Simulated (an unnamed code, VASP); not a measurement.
# SnTe2: VASP beside the unnamed code, part 2 of 3

One calculation is typed for both programs; each brings its own data sets. How far apart do they land? The cell is taken from a series of runs on this material, whose earlier steps may have relaxed, scaled, displaced or heated it; both programs get it as it stands.

VASP 6.6.1 and the unnamed code.

So far: Set-up; VASP: zone-centre phonons, PBEsol.

**2. VASP: zone-centre phonons, PBEsol (continued)**

Level of this step: PBEsol; plane waves and PAW (Sn_d, Te) (VASP).

From OUTCAR (step 2):

```text
ion  position               nearest neighbor table
   1  0.333  0.000  0.693-   8 3.01   5 3.01   7 3.01   4 3.01   6 3.01   9 3.01
   2  0.000  0.667  0.707-   9 2.96   7 2.96   8 2.96   6 3.22   4 3.22   5 3.22
   3  0.667  0.333  0.679-   6 2.96   5 2.96   4 2.96   8 3.22   9 3.22   7 3.22
   4  0.280  0.700  0.628-   3 2.96   1 3.01   2 3.22   6 3.36   5 3.36
   5  0.033  0.353  0.628-   3 2.96   1 3.01   2 3.22   6 3.36   4 3.36
   6  0.686  0.947  0.628-   3 2.96   1 3.01   2 3.22   4 3.36   5 3.36
   7  0.386  0.647  0.758-   2 2.96   1 3.01   3 3.22   9 3.36   8 3.36
   8  0.980  0.300  0.758-   2 2.96   1 3.01   3 3.22   9 3.36   7 3.36
   9  0.633  0.053  0.758-   2 2.96   1 3.01   3 3.22   8 3.36   7 3.36

  LATTYP: Found a hexagonal cell.
 ALAT       =     6.4944171787
 C/A-ratio  =     5.0161915839

 Subroutine GETGRP returns: Found  6 space group operations
 (whereof  1 operations were pure point group operations)

The static configuration has the point symmetry C_1 .
 The point group associated with its full space group is D_3 .

 Found      7 irreducible k-points:

   k-points           NKPTS =      7   k-points in BZ     NKDIM =      7   number of bands    NBANDS=     48

   dimension x,y,z NGX =    48 NGY =   48 NGZ =  240
   dimension x,y,z NGXF=    96 NGYF=   96 NGZF=  480

   ENCUT  =  500.0 eV  36.75 Ry    6.06 a.u.  11.84 11.84 59.40*2*pi/ulx,y,z

   NELECT =      78.0000    total number of electrons

 k-points in reciprocal lattice and weights: Automatic mesh
   0.00000000  0.00000000  0.00000000       0.028
   0.16666667  0.00000000  0.00000000       0.167
   0.33333333  0.00000000  0.00000000       0.167
   0.50000000  0.00000000  0.00000000       0.083
   0.33333333  0.16666667  0.00000000       0.167
   0.50000000  0.16666667  0.00000000       0.333
  -0.33333333  0.33333333  0.00000000       0.056

 dipolmoment          -0.000000      0.000000      0.000000 electrons x Angstroem

 average (electrostatic) potential at core
       1-108.9981       2-108.9350       3-108.9350       4 -96.4565       5 -96.4565
       6 -96.4565       7 -96.4565       8 -96.4565       9 -96.4565

  Total        0.0302374      0.0302374      0.1071463      0.0000000      0.0000000     -0.0000000
  in kB        0.0407127      0.0407127      0.1442655      0.0000000      0.0000000     -0.0000000
  external PRESSURE =       0.0752303 kB  Pullay stress =       0.0000000 kB

  energy-cutoff  :      500.00
  volume of cell :     1189.94
      direct lattice vectors                 reciprocal lattice vectors
    -5.624330259 -3.247208589  0.000000000    -0.088899474 -0.153978405 -0.000000000
    -5.624330259  3.247208589  0.000000000    -0.088899474  0.153978405  0.000000000
     0.000000000  0.000000000-32.577240794    -0.000000000  0.000000000 -0.030696277

 POSITION                                       TOTAL-FORCE (eV/Angst)
 -----------------------------------------------------------------------------------
     -1.87478     -1.08240    -22.57724         0.000000      0.000000     -0.000000
     -3.74955      2.16481    -23.03256         0.000000      0.000000      0.002820
     -5.62433     -1.08240    -22.12192         0.000000      0.000000     -0.002820
     -5.51327      1.36345    -20.46532         0.002868      0.003264      0.011746
[...]
-----------------------------------------------------------------------------------
    total drift:                               -0.000000     -0.000000      0.000049

 Eigenvectors and eigenvalues of the dynamical matrix
 ----------------------------------------------------

   1 f  =    4.209382 THz    26.448327 2PiTHz  140.409870 cm-1    17.408597 meV
             X         Y         Z           dx          dy          dz
     -1.874777 -1.082403-22.577241     0.000022   -0.428565   -0.000000
     -3.749554  2.164806-23.032557    -0.406664    0.216787    0.000000
     -5.624330 -1.082403-22.121925     0.406641    0.216829   -0.000000
     -5.513273  1.363455-20.465320    -0.042075   -0.063771   -0.154305
     -2.173703  1.038055-20.465320    -0.168722   -0.010943    0.318882
     -9.186014  0.845698-20.465320    -0.059648    0.072323   -0.164577
     -5.812200  0.845698-24.689161     0.059655    0.072335    0.164605
     -7.200180 -2.209153-24.689161     0.168721   -0.010941   -0.318882
     -3.860611 -1.883754-24.689161     0.042069   -0.063757    0.154276

   2 f  =    4.209382 THz    26.448327 2PiTHz  140.409870 cm-1    17.408597 meV
             X         Y         Z           dx          dy          dz
     -1.874777 -1.082403-22.577241     0.428565    0.000022    0.000000
     -3.749554  2.164806-23.032557    -0.216787   -0.406664   -0.000000
     -5.624330 -1.082403-22.121925    -0.216829    0.406641   -0.000000
     -5.513273  1.363455-20.465320    -0.062177   -0.138222   -0.279125
     -2.173703  1.038055-20.465320    -0.009348   -0.011575    0.005930
     -9.186014  0.845698-20.465320     0.073917   -0.120649    0.273195
     -5.812200  0.845698-24.689161     0.073911    0.120642    0.273178
     -7.200180 -2.209153-24.689161    -0.009366    0.011576    0.005963
     -3.860611 -1.883754-24.689161    -0.062182    0.138228   -0.279141

   3 f  =    3.688700 THz    23.176783 2PiTHz  123.041775 cm-1    15.255229 meV
             X         Y         Z           dx          dy          dz
     -1.874777 -1.082403-22.577241    -0.256493   -0.000026    0.000000
     -3.749554  2.164806-23.032557     0.420489   -0.341515   -0.000000
     -5.624330 -1.082403-22.121925     0.420422    0.341599   -0.000000
     -5.513273  1.363455-20.465320     0.010040   -0.178885   -0.086541
     -2.173703  1.038055-20.465320    -0.245236   -0.096168    0.204275
     -9.186014  0.845698-20.465320    -0.045963    0.083549   -0.117734
     -5.812200  0.845698-24.689161    -0.046005   -0.083577   -0.117767
     -7.200180 -2.209153-24.689161    -0.245242    0.096179    0.204272
     -3.860611 -1.883754-24.689161     0.010050    0.178846   -0.086504

   4 f  =    3.688700 THz    23.176783 2PiTHz  123.041775 cm-1    15.255229 meV
             X         Y         Z           dx          dy          dz
     -1.874777 -1.082403-22.577241     0.000026   -0.256493   -0.000000
     -3.749554  2.164806-23.032557     0.341515    0.420489    0.000000
     -5.624330 -1.082403-22.121925    -0.341599    0.420422   -0.000000
     -5.513273  1.363455-20.465320    -0.051216   -0.197479   -0.185912
     -2.173703  1.038055-20.465320     0.031501    0.057797    0.018009
     -9.186014  0.845698-20.465320     0.211218   -0.141476    0.167903
     -5.812200  0.845698-24.689161    -0.211209   -0.141460   -0.167880
     -7.200180 -2.209153-24.689161    -0.031453    0.057777   -0.018050
     -3.860611 -1.883754-24.689161     0.051214   -0.197515    0.185929

   5 f  =    3.497746 THz    21.976986 2PiTHz  116.672245 cm-1    14.465508 meV
             X         Y         Z           dx          dy          dz
     -1.874777 -1.082403-22.577241     0.000000    0.000000   -0.713257
     -3.749554  2.164806-23.032557     0.000000   -0.000000    0.115554
     -5.624330 -1.082403-22.121925     0.000000    0.000000    0.115554
     -5.513273  1.363455-20.465320     0.097769   -0.189979    0.178258
     -2.173703  1.038055-20.465320     0.115642    0.179660    0.178258
     -9.186014  0.845698-20.465320    -0.213411    0.010319    0.178258
     -5.812200  0.845698-24.689161    -0.213411   -0.010319    0.178258
     -7.200180 -2.209153-24.689161     0.115642   -0.179660    0.178258
     -3.860611 -1.883754-24.689161     0.097769    0.189979    0.178258

   6 f  =    3.353082 THz    21.068038 2PiTHz  111.846791 cm-1    13.867228 meV
             X         Y         Z           dx          dy          dz
     -1.874777 -1.082403-22.577241    -0.000000    0.000000    0.000000
     -3.749554  2.164806-23.032557    -0.000000    0.000000    0.258444
     -5.624330 -1.082403-22.121925     0.000000    0.000000   -0.258444
     -5.513273  1.363455-20.465320     0.148549    0.148148    0.316840
     -2.173703  1.038055-20.465320    -0.202575    0.054573    0.316840
     -9.186014  0.845698-20.465320     0.054026   -0.202722    0.316840
     -5.812200  0.845698-24.689161    -0.054026   -0.202722   -0.316840
     -7.200180 -2.209153-24.689161     0.202575    0.054573   -0.316840
     -3.860611 -1.883754-24.689161    -0.148549    0.148148   -0.316840

   7 f  =    3.280661 THz    20.612999 2PiTHz  109.431059 cm-1    13.567716 meV
             X         Y         Z           dx          dy          dz
     -1.874777 -1.082403-22.577241     0.633644    0.000009    0.000000
     -3.749554  2.164806-23.032557     0.253182    0.225028   -0.000000
     -5.624330 -1.082403-22.121925     0.253188   -0.225021   -0.000000
     -5.513273  1.363455-20.465320    -0.155577    0.157058   -0.146316
     -2.173703  1.038055-20.465320    -0.101573   -0.030109    0.134542
     -9.186014  0.845698-20.465320    -0.290666    0.016706    0.011774
     -5.812200  0.845698-24.689161    -0.290664   -0.016708    0.011769
     -7.200180 -2.209153-24.689161    -0.101569    0.030101    0.134545
     -3.860611 -1.883754-24.689161    -0.155579   -0.157064   -0.146314

   8 f  =    3.280661 THz    20.612999 2PiTHz  109.431059 cm-1    13.567716 meV
             X         Y         Z           dx          dy          dz
     -1.874777 -1.082403-22.577241    -0.000009    0.633644   -0.000000
     -3.749554  2.164806-23.032557    -0.225028    0.253182   -0.000000
     -5.624330 -1.082403-22.121925     0.225021    0.253188    0.000000
     -5.513273  1.363455-20.465320     0.061288   -0.209634   -0.070880
     -2.173703  1.038055-20.465320    -0.125878   -0.263638   -0.091273
     -9.186014  0.845698-20.465320    -0.079064   -0.074545    0.162153
     -5.812200  0.845698-24.689161     0.079073   -0.074544   -0.162154
     -7.200180 -2.209153-24.689161     0.125881   -0.263639    0.091269
     -3.860611 -1.883754-24.689161    -0.061284   -0.209629    0.070885

   9 f  =    2.790107 THz    17.530759 2PiTHz   93.067948 cm-1    11.538950 meV
             X         Y         Z           dx          dy          dz
     -1.874777 -1.082403-22.577241     0.000000    0.000000   -0.167627
     -3.749554  2.164806-23.032557    -0.000000    0.000000    0.289660
     -5.624330 -1.082403-22.121925    -0.000000   -0.000000    0.289660
     -5.513273  1.363455-20.465320     0.245664    0.037868   -0.268758
     -2.173703  1.038055-20.465320    -0.155627    0.193817   -0.268758
     -9.186014  0.845698-20.465320    -0.090037   -0.231685   -0.268758
     -5.812200  0.845698-24.689161    -0.090037    0.231685   -0.268758
     -7.200180 -2.209153-24.689161    -0.155627   -0.193817   -0.268758
     -3.860611 -1.883754-24.689161     0.245664   -0.037868   -0.268758

  10 f  =    2.754960 THz    17.309923 2PiTHz   91.895566 cm-1    11.393593 meV
             X         Y         Z           dx          dy          dz
     -1.874777 -1.082403-22.577241    -0.000000   -0.000000   -0.000000
     -3.749554  2.164806-23.032557     0.000000   -0.000000    0.382286
     -5.624330 -1.082403-22.121925    -0.000000   -0.000000   -0.382286
     -5.513273  1.363455-20.465320     0.050073    0.240594   -0.239916
     -2.173703  1.038055-20.465320    -0.233397   -0.076932   -0.239916
     -9.186014  0.845698-20.465320     0.183324   -0.163661   -0.239916
    [... 205 further lines ...]
     -7.200180 -2.209153-24.689161     0.041879    0.027997    0.131607
     -3.860611 -1.883754-24.689161    -0.045185    0.022270    0.131607

 ELASTIC MODULI CONTR FROM IONIC RELAXATION (kBar)
 Direction    XX          YY          ZZ          XY          YZ          ZX
 --------------------------------------------------------------------------------
 XX         -60.9473    -20.6539    -69.1950      0.0000      0.0000     -1.0480
 YY         -20.6539    -60.9473    -69.1950      0.0000      0.0000      1.0480
 ZZ         -69.1950    -69.1950   -186.8575      0.0000      0.0000     -0.0000
 XY           0.0000      0.0000      0.0000    -37.2169      3.7585      0.0000
 YZ           0.0000      0.0000      0.0000      3.7585    -49.1798      0.0000
 ZX          -1.0480      1.0480     -0.0000      0.0000      0.0000    -56.7213
 --------------------------------------------------------------------------------

 vacuum level on the upper side and lower side of the slab         2.632         2.632
```

Energies printed during the response cycles are not total energies of the cell. The PAW data sets were made with PBE, which is usual practice but a small mismatch for other functionals.

**Correction: the dipole correction in a response run**

The input of VASP's phonon run of SnTe2 at PBEsol combines linear response (IBRION = 8) with the dipole correction (LDIPOL). VASP doesn't warn of that, but in this version the combination can spoil the modes that move atoms along the normal.

The rerun leaves the dipole correction out. Changes to INCAR:

```diff
-LDIPOL = .TRUE.
-IDIPOL = 3
-DIPOL = 0.5 0.5 0.693
-LVHAR = .TRUE.
```

VASP rounds the bands to 64 for these ranks. Before and after:

| run | LDIPOL |
| --- | --- |
| first run | on |
| rerun | off |
| finite displacements | on |

The modes in cm⁻¹, with imaginary ones negative and each column sorted, so that a row need not be the same vibration throughout (the rows that differ most):

| no. | first run | rerun | finite displacements |
| --- | --- | --- | --- |
| 1 | -65.5 | -9.0 | -7.7 |
| 4 | 6.8 | 0.4 | 0.1 |
| 5 | 25.4 | 25.4 | 24.8 |
| 6 | 25.4 | 25.4 | 24.8 |
| 7 | 38.7 | 38.6 | 38.5 |
| 8 | 38.7 | 38.6 | 38.5 |
| 9 | 38.9 | 39.1 | 39.4 |
| 10 | 51.6 | 51.6 | 51.3 |
| 11 | 51.6 | 51.6 | 51.3 |
| 12 | 66.3 | 66.3 | 66.0 |
| 13 | 66.3 | 66.4 | 66.0 |
| 14 | 67.2 | 66.4 | 66.7 |
| 15 | 75.4 | 75.5 | 75.6 |
| 16 | 78.9 | 78.9 | 78.8 |
| 17 | 78.9 | 78.9 | 78.8 |
| 18 | 91.9 | 91.9 | 92.0 |
| 19 | 93.1 | 95.9 | 96.0 |
| 20 | 109.4 | 109.4 | 109.2 |
| 22 | 111.8 | 111.9 | 111.9 |
| 23 | 116.7 | 120.8 | 121.0 |
| 24 | 123.0 | 123.0 | 122.7 |
| 25 | 123.0 | 123.0 | 122.7 |
| 26 | 140.4 | 140.4 | 140.1 |
| 27 | 140.4 | 140.4 | 140.1 |

Finite displacements (IBRION = 6) are an independent check, and do work with the dipole correction. Row by row, the rerun and that check differ by at most 1.3 cm⁻¹. The first run was on 1 × NVIDIA H100 80GB HBM3 (shared with other runs) with 1 MPI rank × 3 threads of AMD EPYC 7R13 (Zen 3), shared host. The new runs used another build of VASP 6.6.1, on 32 MPI ranks of AMD EPYC (Zen 3) in a virtual machine, shared host.

Row by row, the first run and the rerun differ most at no. 1 (-65.5 against -9.0 cm⁻¹) and no. 4 (6.8 against 0.4 cm⁻¹). The new values replace the first ones. Whatever else rests on the first run is still printed as it gave it, and may be off too.

(Continued in part 3 of 3.)

[Lines on the potential files, build, host, timing and source positions are cut from VASP's logs without a mark.]

[Logs are printed without paths, hosts, clocks, repeated set-up lines and the standing remarks that a program may print on its own settings, such as how far it seeks lower states.]

[Hosts, paths, dates, database ids (printed as entryN), source tags and the programs' standing remarks are cut or masked in the printed files.]

[VASP runs that did not converge can be left out without a line of their own.]
